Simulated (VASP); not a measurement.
A run of VASP 6.6.1 is set up as follows.

The input POSCAR:

```
SiC
1.0
    0.0000000000      2.1790000000      2.1790000000
    2.1790000000      0.0000000000      2.1790000000
    2.1790000000      2.1790000000      0.0000000000
Si C
1 1
Direct
    0.0000000000      0.0000000000      0.0000000000
    0.2500000000      0.2500000000      0.2500000000
```

The input INCAR.step1:

```
ALGO = Normal
EDIFF = 1E-8
ENCUT = 500
GGA = PE
ISMEAR = 0
LASPH = T
LCHARG = F
LREAL = F
LWAVE = T
NELM = 100
PREC = Accurate
SIGMA = 0.01
```

Contents of INCAR.step2:

```
ALGO = Exact
EDIFF = 1E-8
ENCUT = 500
GGA = PE
ISMEAR = 0
ISTART = 1
LASPH = T
LCHARG = F
LOPTICS = T
LREAL = F
LWAVE = T
NBANDS = 1144
NELM = 1
PREC = Accurate
SIGMA = 0.01
```

File INCAR.step3:

```
ALGO = EVGW0
EDIFF = 1E-8
ENCUT = 500
ENCUTGW = 200
GGA = PE
ISMEAR = 0
ISTART = 1
LASPH = T
LCHARG = F
LREAL = F
LWAVE = F
NBANDS = 1144
NBANDSGW = 12
NELMGW = 1
NOMEGA = 48
PREC = Accurate
PRECFOCK = Fast
SIGMA = 0.01
```

The input KPOINTS:

```
k-points
0
Gamma
  2 2 2
```

Potentials or basis: VASP PAW PBE potentials, release 64 (Si_GW, C_GW).

Command:

```bash
$ cat potpaw_PBE.64/Si_GW/POTCAR potpaw_PBE.64/C_GW/POTCAR > POTCAR
$ cp INCAR.step1 INCAR
$ mpirun -np 1 vasp_std > vasp.out
$ cp INCAR.step2 INCAR
$ mpirun -np 1 vasp_std > vasp.out
$ cp INCAR.step3 INCAR
$ mpirun -np 1 vasp_std > vasp.out
```

Problem. What does it give for the quasiparticle gap?

Solution. 1.58 eV.

Problem. Predict the least direct quasiparticle gap.

Solution. 5.12 eV.

Problem. Predict the least direct gap of the starting levels on the mesh.

Solution. 4.30 eV.

Problem. What does it give for the band gap of the starting levels on the mesh?

Solution. 0.94 eV.

Caveat: the k points lie up to 1.25 Å⁻¹ apart, too coarse for converged energies, forces and pressures; screening cutoff and mesh are small and nothing is extrapolated, so the quasiparticle values aren't converged.

The VASP run behind this (2 atoms in its input) took 29 s (wall time) on one MPI rank of Intel Xeon Platinum 8259CL (Skylake/Cascade Lake). The host was shared with other jobs.

A closer look at the VASP input:

There is a warning in the output of the VASP run above:

```
Automatic setting of frequency mesh for GW failed. Frequency mesh
properly not suitable for determining QP energies. Consider
increasing number of kpoints.
```

The frequency grid, with NOMEGA = 48 and OMEGAMAX left to VASP, is too coarse for a Kohn–Sham gap of 0.94 eV. The warning speaks of k-points, but it appears when OMEGAMAX/NOMEGA is more than about half the Kohn–Sham gap, and a denser frequency grid ends it on the same k mesh.

So the calculation was run again with these lines in the INCAR, and nothing else changed:

```
NOMEGA = 96
OMEGAMAX = 30
```

The warning no longer appears. A third run, with NOMEGA = 192, tests whether that is enough.

|  | first run | second run | third run |
| --- | --- | --- | --- |
| quasiparticle gap (eV) | 1.58 | 1.54 | 1.57 |
| least direct quasiparticle gap (eV) | 5.12 | 5.07 | 5.10 |

Here the coarse grid did little harm: the three values of the gap lie within 0.04 eV, and those of the direct gap within 0.05 eV. That could only be known by checking. The k mesh, the bands and the response cutoff are unchanged, so this says nothing about their convergence.

All runs used VASP 6.6.1, the later ones in a build with local bug fixes that don't change this comparison. The second took 19 s on one core of an Intel Xeon 6975P-C, on a shared host.
